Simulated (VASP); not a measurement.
# Ba3Ca (I4/mmm) in VASP: a series of runs

Runs on Ba3Ca. Level: PBEsol. Tasks: single point.

Everything below comes from runs of VASP 6.6.1. Logs are shortened: lines on timing, memory, paths and dates and some standing lists are left out, and cuts for length are marked.

## 1. The cell of the first run

Symmetry: I4/mmm, No. 139, tetragonal system. Conventional cell: a = 6.156 Å, b = 6.156 Å, c = 12.795 Å, α = 90.00°, β = 90.00°, γ = 90.00°. Within 5.7 Å of Ba (site symmetry -4m2) lie 8 Ba at 4.35 to 4.44 Å and 4 Ca at 4.44 Å. Ba (site symmetry 4/mmm) has 4 Ca at 4.35 Å and 8 Ba at 4.44 Å within 5.7 Å. Within 5.7 Å of Ca (site symmetry 4/mmm) lie 12 Ba at 4.35 to 4.44 Å.

## 2. Single point, PBEsol

INCAR reads:

```
SYSTEM = Ba3Ca
PREC = Accurate
ENCUT = 500
EDIFF = 1E-6
ISMEAR = -1
SIGMA = 0.5
LREAL = .FALSE.
LASPH = .TRUE.
NELM = 120
ALGO = Normal
ISIF = 2
LWAVE = .FALSE.
LCHARG = .FALSE.
GGA = PS
ISYM = 0
NBANDS = 28
GGA_COMPAT = .FALSE.
```

KPOINTS reads:

```
regular mesh
0
G
  5 5 6
  0 0 0
```

POSCAR reads:

```
Ba3Ca
1.0
   -3.0778850000      3.0778850000      6.3976150000
    3.0778850000     -3.0778850000      6.3976150000
    3.0778850000      3.0778850000     -6.3976150000
Ba Ca
3 1
Direct
    0.7500000000      0.2500000000      0.5000000000
    0.2500000000      0.7500000000      0.5000000000
    0.5000000000      0.5000000000      0.0000000000
    0.0000000000      0.0000000000      0.0000000000
```

Potentials or basis: VASP PAW PBE potentials, release 64 (Ba_sv, Ca_sv).

On the command line:

```console
cat potpaw_PBE.64/Ba_sv/POTCAR potpaw_PBE.64/Ca_sv/POTCAR > POTCAR
mpirun -np 1 vasp_std > vasp.out
```

OUTCAR:

```text
SYSTEM = Ba3Ca
   PREC = Accurate
   ENCUT = 500
   EDIFF = 1E-6
   ISMEAR = -1
   LREAL = .FALSE.
   LASPH = .TRUE.
   NELM = 120
   ISIF = 2
   GGA = PS
   ISYM = 0

 ion  position               nearest neighbor table
   1  0.750  0.250  0.500-   2 4.35   2 4.35   2 4.35   2 4.35   3 4.44   3 4.44   3 4.44   3 4.44

   2  0.250  0.750  0.500-   1 4.35   1 4.35   1 4.35   1 4.35   3 4.44   3 4.44   3 4.44   3 4.44

   3  0.500  0.500  0.000-   2 4.44   1 4.44   1 4.44   2 4.44   1 4.44   2 4.44   2 4.44   1 4.44

   4  0.000  0.000  0.000-

IMPORTANT INFORMATION: All symmetrisations will be switched off!
NOSYMM: (Re-)initialisation of all symmetry stuff for point group C_1.

----------------------------------------------------------------------------------------

                                     Primitive cell

  volume of cell :     242.4281

  direct lattice vectors                    reciprocal lattice vectors
    -3.077885000  3.077885000  6.397615000     0.000000000  0.162449214  0.078154125
     3.077885000 -3.077885000  6.397615000     0.162449214  0.000000000  0.078154125
     3.077885000  3.077885000 -6.397615000     0.162449214  0.162449214  0.000000000

  length of vectors
     7.737973238  7.737973238  7.737973238     0.180271502  0.180271502  0.229737882

  position of ions in fractional coordinates (direct lattice)
     0.750000000  0.250000000  0.500000000
     0.250000000  0.750000000  0.500000000
     0.500000000  0.500000000  0.000000000
     0.000000000  0.000000000  0.000000000

  ion indices of the primitive-cell ions
   primitive index   ion index
                 1           1
                 2           2
                 3           3
                 4           4

----------------------------------------------------------------------------------------

 KPOINTS: regular mesh

Automatic generation of k-mesh.
 Grid dimensions read from file:
 generate k-points for:    5    5    6

 Generating k-lattice:

  Cartesian coordinates                     Fractional coordinates (reciprocal lattice)
     0.000000000  0.032489843  0.015630825     0.200000000  0.000000000  0.000000000
     0.032489843  0.000000000  0.015630825     0.000000000  0.200000000  0.000000000
     0.027074869  0.027074869  0.000000000     0.000000000  0.000000000  0.166666667

  Length of vectors
     0.036054300  0.036054300  0.038289647

  Shift w.r.t. Gamma in fractional coordinates (k-lattice)
     0.000000000  0.000000000  0.000000000

 -----------------------------------------------------------------------------
|                                                                             |
|           W    W    AA    RRRRR   N    N  II  N    N   GGGG   !!!           |
|           W    W   A  A   R    R  NN   N  II  NN   N  G    G  !!!           |
|           W    W  A    A  R    R  N N  N  II  N N  N  G       !!!           |
|           W WW W  AAAAAA  RRRRR   N  N N  II  N  N N  G  GGG   !            |
|           WW  WW  A    A  R   R   N   NN  II  N   NN  G    G                |
|           W    W  A    A  R    R  N    N  II  N    N   GGGG   !!!           |
|                                                                             |
|     Your reciprocal lattice and k-lattice belong to different lattice       |
|     classes:                                                                |
|                                                                             |
|        The reciprocal lattice is body-centered tetragonal,                  |
|        whereas your k-lattice is base-centered monoclinic.                  |
|                                                                             |
|     Results are often still useful ...                                      |
|                                                                             |
 -----------------------------------------------------------------------------

 WARNING: IBZKPT: internal override: KBLOWUP is changed to .FALSE.
      ... skipping the blow-up phase ...

 Subroutine IBZKPT returns following result:
 ===========================================

 Found     76 irreducible k-points:

 Following reciprocal coordinates:
            Coordinates               Weight
  0.000000  0.000000  0.000000      1.000000
  0.200000  0.000000  0.000000      2.000000
  0.400000  0.000000 -0.000000      2.000000
  0.000000  0.200000  0.000000      2.000000
  0.200000  0.200000  0.000000      2.000000
  0.400000  0.200000 -0.000000      2.000000
[... 16 lines left out ...]
 -0.200000  0.200000  0.166667      2.000000
  0.000000  0.400000  0.166667      2.000000
 [... further k-points ...]
   k-points           NKPTS =     76   k-points in BZ     NKDIM =     76   number of bands    NBANDS=     28
   number of dos      NEDOS =    301   number of ions     NIONS =      4
   total plane-waves  NPLWV = 175616
   dimension x,y,z NGX =    56 NGY =   56 NGZ =   56
   dimension x,y,z NGXF=   112 NGYF=  112 NGZF=  112
   ions per type =               3   1
   NGX,Y,Z   is equivalent  to a cutoff of  12.03, 12.03, 12.03 a.u.
   NGXF,Y,Z  is equivalent  to a cutoff of  24.06, 24.06, 24.06 a.u.
 SYSTEM =  Ba3Ca
   PREC   = accura    normal or accurate (medium, high low for compatibility)
   ISTART =      0    job   : 0-new  1-cont  2-samecut
   ICHARG =      2    charge: 1-file 2-atom 10-const
   ISPIN  =      1    spin polarized calculation?
   LNONCOLLINEAR =      F non collinear calculations
   LSORBIT =      F    spin-orbit coupling
   LASPH  =      T    aspherical Exc in radial PAW
   ENCUT  =  500.0 eV  36.75 Ry    6.06 a.u.  14.11 14.11 14.11*2*pi/ulx,y,z
   NELM   =    120;   NELMIN=  2; NELMDL= -5     # of ELM steps
   EDIFF  = 0.1E-05   stopping-criterion for ELM
   LREAL  =      F    real-space projection
   EDIFFG = 0.1E-04   stopping-criterion for IOM
   NSW    =      0    number of steps for IOM
   IBRION =     -1    ionic relax: 0-MD 1-quasi-New 2-CG
   NFREE  =      0    steps in history (QN), initial steepest desc. (CG)
   ISIF   =      2    stress and relaxation
   ISYM   =      0    0-nonsym 1-usesym 2-fastsym
   POTIM  = 0.5000    time-step for ionic-motion
   TEBEG  =    0.0;   TEEND  =   0.0 temperature during run
   PSTRESS=    0.0 pullay stress
   NELECT =      40.0000    total number of electrons
   NUPDOWN=      -1.0000    fix difference up-down
   EMIN   =  10.00;   EMAX   =-10.00  energy-range for DOS
   EFERMI =   0.00;   METHOD = LEGACY
   ISMEAR =    -1;   SIGMA  =   0.50  broadening in eV -4-tet -1-fermi 0-gaus
   EFERMI_NEDOS =   21; number of points for ismear=-14 and -15
   IALGO  =     38    algorithm
   IMIX   =      4    mixing-type and parameters
     AMIX     =   0.40;   BMIX     =  1.00
     AMIX_MAG =   1.60;   BMIX_MAG =  1.00
  volume/ion in A,a.u.               =      60.61       409.00
  Fermi-wavevector in a.u.,A,eV,Ry     =   0.897912  1.696808 10.969647  0.806246
  Thomas-Fermi vector in A             =   2.020556
   LORBIT       =      0    0 simple, 1 ext, 2 COOP (PROOUT), +10 PAW based schemes
   GGA     = PS    functional components
   LHFCALC =     F    Hartree Fock is set to
   AEXX    =    0.0000 exact exchange contribution
   IVDW    =     0    specifies the selected vdW correction
   LEPSILON=     F    determine dielectric tensor
   LRPA    =     F    only Hartree local field effects (RPA)
 non-spin polarized calculation
  energy-cutoff  :      500.00
  volume of cell :      242.43
 maximum number of plane-waves:      6188
   NGX = 29   NGY = 29   NGZ = 29

 number of electron      40.0000000 magnetization

 Free energy of the ion-electron system (eV)
  ---------------------------------------------------
  ext. energy  EPLUGINS =         0.00000000
  ---------------------------------------------------
  free energy    TOTEN  =       -10.91689263 eV

  energy without entropy =       -6.29509381  energy(sigma->0) =       -8.60599322

 E-fermi :   1.3019     XC(G=0):  -7.3944

 val. band max:        1.2996493118   @ k =   0.2000  -0.2000   0.1667
 cond. band min:       1.3370374372   @ k =   0.2000   0.4000  -0.0000
 fundamental gap:      0.0373881254
 Fermi energy:         1.3018760228

 k-point     1 :       0.0000    0.0000    0.0000
  band No.  band energies     occupation
      1     -40.6405      2.00000
      2     -27.3110      2.00000
      3     -27.2653      2.00000
      4     -27.2603      2.00000
      5     -21.7019      2.00000
      6     -21.7018      2.00000
[... 20 lines left out ...]
     27       3.2597      0.03907
     28       3.3826      0.03069

 k-point     2 :       0.2000    0.0000    0.0000
  band No.  band energies     occupation
      1     -40.6405      2.00000
      2     -27.3058      2.00000
      3     -27.2669      2.00000
      4     -27.2638      2.00000
      5     -21.7019      2.00000
      6     -21.7018      2.00000
[... 20 lines left out ...]
     27       3.0993      0.05347
     28       3.4451      0.02713

 k-point     3 :       0.4000    0.0000   -0.0000
  band No.  band energies     occupation
      1     -40.6405      2.00000
      2     -27.2934      2.00000
      3     -27.2752      2.00000
      4     -27.2679      2.00000
      5     -21.7020      2.00000
      6     -21.7018      2.00000
[... 20 lines left out ...]
     27       2.7070      0.11354
     28       3.4180      0.02862

 k-point     4 :       0.0000    0.2000    0.0000
  band No.  band energies     occupation
      1     -40.6405      2.00000
      2     -27.3058      2.00000
      3     -27.2669      2.00000
      4     -27.2638      2.00000
      5     -21.7019      2.00000
      6     -21.7018      2.00000
[... 578 lines left out ...]
     27       2.9813      0.06722
     28       3.3537      0.03249

 k-point    23 :      -0.2000    0.2000    0.1667
  band No.  band energies     occupation
      1     -40.6405      2.00000
      2     -27.2976      2.00000
      3     -27.2714      2.00000
      4     -27.2674      2.00000
      5     -21.7020      2.00000
      6     -21.7018      2.00000
[... 20 lines left out ...]
     27       2.7576      0.10319
     28       3.6573      0.01783

 k-point    24 :       0.0000    0.4000    0.1667
  band No.  band energies     occupation
      1     -40.6405      2.00000
      2     -27.2882      2.00000
      3     -27.2784      2.00000
      4     -27.2698      2.00000
      5     -21.7020      2.00000
      6     -21.7019      2.00000
[... 20 lines left out ...]
     27       2.9748      0.06806
     28       3.2992      0.03616

 [... further k-points ...]

------------------------ aborting loop because EDIFF is reached ----------------------------------------

  FORCE on cell =-STRESS in cart. coord.  units (eV):
  Direction    XX          YY          ZZ          XY          YZ          ZX
  --------------------------------------------------------------------------------------
  -------------------------------------------------------------------------------------
  Total       -0.6924345     -0.6923847     -0.9031841     -0.0003454      0.0000115      0.0001397
  in kB       -4.5762151     -4.5758855     -5.9690332     -0.0022825      0.0000760      0.0009234
  external PRESSURE =      -5.0403779 kB  Pullay stress =       0.0000000 kB

 VOLUME and BASIS-vectors are now :
 -----------------------------------------------------------------------------
  energy-cutoff  :      500.00
  volume of cell :      242.43
      direct lattice vectors                 reciprocal lattice vectors
    -3.077885000  3.077885000  6.397615000     0.000000000  0.162449214  0.078154125
     3.077885000 -3.077885000  6.397615000     0.162449214  0.000000000  0.078154125
     3.077885000  3.077885000 -6.397615000     0.162449214  0.162449214  0.000000000

 POSITION                                       TOTAL-FORCE (eV/Angst)
 -----------------------------------------------------------------------------------
      0.00000      3.07789      3.19881        -0.000007     -0.000002      0.000015
      3.07789      0.00000      3.19881         0.000011     -0.000006      0.000003
      0.00000      0.00000      6.39762        -0.000008      0.000008     -0.000009
      0.00000      0.00000      0.00000         0.000003     -0.000000     -0.000009
 -----------------------------------------------------------------------------------
    total drift:                                0.000005      0.000004      0.000001

  FREE ENERGIE OF THE ION-ELECTRON SYSTEM (eV)
  ---------------------------------------------------
  free  energy   TOTEN  =       -10.9168926271 eV

  energy  without entropy=       -6.2950938064  energy(sigma->0) =       -8.60599322
```

It took 14 min on 1 thread of Intel Xeon Platinum 8488C (Sapphire Rapids), shared host; peak memory 0.71 GiB.

What came out:

| Item | Value |
| --- | --- |
| Free energy | -10.9169 eV |
| Pressure | -0.5 GPa |
| Band gap on the k mesh | zero (bands 20 and 21 overlap by 0.12 eV) |

Levels at points of the mesh, in eV from the Fermi level:
```tsv
k point	band 17	band 18	band 19	band 20	band 21	band 22
(0.00, 0.00, 0.00)	-2.85	-0.59	-0.16	0.25	0.43	0.61
(0.00, 0.00, 0.50)	-1.23	-0.65	-0.58	-0.33	0.46	0.72
```

Caveat: the highest band isn't always empty, so the run may have too few bands; so wide a smearing shifts energies and pressures; the PAW data sets were made with another functional, which shifts forces and pressure a little; spin-orbit coupling is left out, which moves the levels of the heavy elements.

## 3. Single point, PBEsol

INCAR reads:

```
SYSTEM = Ba3Ca
ALGO = Normal
EDIFF = 1E-6
ENCUT = 500
GGA = PS
GGA_COMPAT = .FALSE.
ISIF = 2
ISMEAR = -1
ISYM = 0
LASPH = .TRUE.
LCHARG = .FALSE.
LREAL = .FALSE.
LWAVE = .FALSE.
NBANDS = 28
NELM = 120
PREC = Accurate
SIGMA = 0.3
```

KPOINTS reads:

```
k-points
0
G
  5 5 6
  0 0 0
```

POSCAR is that of step 2.

Potentials or basis: VASP PAW PBE potentials, release 64 (Ba_sv, Ca_sv).

On the command line:

```console
cat potpaw_PBE.64/Ba_sv/POTCAR potpaw_PBE.64/Ca_sv/POTCAR > POTCAR
mpirun -np 1 vasp_std > vasp.out
```

It took 11 min on 1 thread of Intel Xeon Platinum 8488C (Sapphire Rapids), shared host; peak memory 0.71 GiB.

It converged, with:

```
Free energy            : -9.3380 eV
Pressure               : -0.8 GPa
Band gap on the k mesh : zero (bands 20 and 21 overlap by 0.13 eV)
```

Stress tensor (GPa, compression positive):
```
-0.72  0.00  0.00
 0.00 -0.72  0.00
 0.00  0.00 -0.92
```

Levels at points of the mesh, in eV from the Fermi level:
```tsv
k point	band 18	band 19	band 20	band 21	band 22	band 23
(0.00, 0.00, 0.00)	-0.70	-0.26	0.13	0.32	0.50	0.50
(0.00, 0.00, 0.50)	-0.75	-0.69	-0.44	0.36	0.61	0.93
```

Caveat: so wide a smearing shifts energies and pressures; the PAW data sets were made with another functional, which shifts forces and pressure a little; spin-orbit coupling is left out, which moves the levels of the heavy elements.

The gap in the log of VASP goes by the Fermi energy; the results here count the filled bands.

Refining the calculation:

There is a warning in the output of one of the VASP runs behind these results (Ba3Ca, PBEsol, 5×5×6 mesh):

```
Your highest band is occupied at some k-points! Unless you are
performing a calculation for an insulator or semiconductor, without
unoccupied bands, you have included TOO FEW BANDS!! Please increase
the parameter NBANDS in file INCAR to ensure that the highest band
is unoccupied at all k-points. It is always recommended to include
a few unoccupied bands to accelerate the convergence of
molecular-dynamics runs (even for insulators or semiconductors),
since the presence of unoccupied bands improves wavefunction
prediction and helps to suppress 'band-crossings'.
```

With 28 bands the highest one wasn't always empty. A run without an empty band can't tell whether further states should be occupied, and if they should, its results are off.

So the calculation was run again with this line in the INCAR, and nothing else changed:

```
NBANDS = 40
```

The warning no longer appears.

|  | first run | second run |
| --- | --- | --- |
| energy per atom, σ → 0 (eV) | -2.1515 | -2.1391 |
| pressure (GPa) | -0.50 | -0.45 |
| largest force on an atom (eV/Å) | 0.000 | 0.000 |

With the change the energy per atom rises by 0.0124 eV. As far as this setting goes, the second run's values are the better ones. The other settings and the input cell are as before, and weren't tested.

Both runs used VASP 6.6.1, the later one in a build with local bug fixes that don't change this comparison. The second took 11 min on one core of an Intel Xeon Platinum 8375C, on a shared host.
